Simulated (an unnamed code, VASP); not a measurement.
# CrO2 at 6 levels of theory: results, times and hardware

The system is a slab of composition CrO2. A run at the G₀W₀@PBEsol level (3 atoms, 12×12×1 k mesh) took 69 min in VASP, with 1 MPI rank on an AMD EPYC (Zen 5).

Cell: 3 atoms, edges of 2.599, 2.599 and 28.815 Å, angles of 90°, 90° and 120°. Single points, computed with VASP 6.6.1. Settings: no spin polarisation.

| Method | Basis | k mesh | Gap (eV) | Largest force (eV/Å) | Wall time | Hardware | Notes |
| --- | --- | --- | --- | --- | --- | --- | --- |
| PBE | PAW (Cr_pv, O), 520 eV | 12×12×1 | 0.40 | 0.644 | 50 s | 1 MPI rank, Intel Xeon 6975P-C (Granite Rapids) | also forces and stress |
| r²SCAN | PAW (Cr_pv, O), 520 eV | 12×12×1 | 0.43 | 0.170 | 3.8 min | 1 MPI rank, Intel Xeon 6975P-C (Granite Rapids) | also forces and stress |
| HSE06 | PAW (Cr_pv, O), 520 eV | 9×9×1 | 0.93 | 0.386 | 66 min | 1 MPI rank, Intel Xeon | also forces and stress |
| PBE0 | PAW (Cr_pv, O), 520 eV | 9×9×1 | 1.64 | 0.368 | 45 min | 1 MPI rank, AMD EPYC (Zen 5) | also forces and stress |
| G₀W₀@PBEsol | PAW (Cr_sv_GW, O_GW), 500 eV | 12×12×1 | 1.40 | – | 69 min | 1 MPI rank, AMD EPYC (Zen 5) | 43 bands; screening to 60 eV; PRECFOCK = Fast |

With matching settings and hardware, r²SCAN took about 4.6 times as long as PBE. No ratio to PBE is drawn for HSE06, PBE0 or G₀W₀@PBEsol, since the runs differ in hardware and settings. The 1.40 eV of G₀W₀@PBEsol is a quasiparticle gap; its starting point has 0.40 eV. The times of r²SCAN, HSE06 and PBE0 include a first step with PBE, which took 38 s, 58 s and 38 s. Of the 69 min for G₀W₀@PBEsol, the GW step itself took 18 min.

Another structure of this composition, at the start: 3 atoms, edges of 2.620, 2.620 and 28.815 Å, angles of 90°, 90° and 120°. Relaxations of the atoms and part of the cell, run with the unnamed code. Settings: a 12×12×1 k mesh; no spin polarisation. Each one ran with one NVIDIA H100 GPU and 2 threads of an AMD EPYC 7R13 (Zen 3).

| Method | Basis | Gap (eV) |
| --- | --- | --- |
| LDA | PAW, 420 eV | 0.52 |
| r²SCAN | PAW, 500 eV | 0.43 |

Starting cell: 3 atoms, edges of 2.599, 2.599 and 28.815 Å, angles of 90°, 90° and 120°. Relaxation of the atoms and part of the cell, computed with the unnamed code. Settings: plane waves to 420 eV with PAW; a 9×9×1 k mesh; no spin polarisation. HSE06 result: gap 0.96 eV.

Each step of the G₀W₀@PBEsol run was launched with `mpirun -np 1 vasp_std > vasp.out`.

Each time is the wall time of a single run on a shared host, where other jobs can slow it. The unnamed code was a development build of December 2026. Gaps lie between the cell's highest filled and lowest empty level on the k mesh. Results belong to these settings; their convergence is not shown here.

Follow-up:

There is a warning in the output of one of the VASP runs behind these results (CrO2, GW on PBEsol, 12×12×1 mesh):

```
Automatic setting of frequency mesh for GW failed. Frequency mesh
properly not suitable for determining QP energies. Consider
increasing number of kpoints.
```

The frequency grid, with NOMEGA = 96 and OMEGAMAX = 20, is too coarse for a Kohn–Sham gap of 0.40 eV. The warning speaks of k-points, but it appears when OMEGAMAX/NOMEGA is more than about half the Kohn–Sham gap, and a denser frequency grid ends it on the same k mesh.

So the calculation was run again with this line in the INCAR, all else as before:

```
NOMEGA = 192
```

The warning no longer appears. A third run, with NOMEGA = 288, tests whether that is enough.

|  | first run | second run | third run |
| --- | --- | --- | --- |
| quasiparticle gap (eV) | 1.40 | 1.39 | 1.45 |
| least direct quasiparticle gap (eV) | 2.49 | 2.27 | 2.44 |

The gap is not yet settled: the two finer grids differ by 0.06 eV. VASP's default broadening (CSHIFT) shrinks with the grid's spacing, so finer grids also sharpen the poles, and the three values, 1.39 to 1.45 eV, show the uncertainty from this source. The k mesh, the bands and the response cutoff are unchanged, so this says nothing about their convergence.

All runs used VASP 6.6.1, the later ones in a build with local bug fixes that don't change this comparison. The second took 62 min on one core of an Intel Xeon 6975P-C, on a shared host.
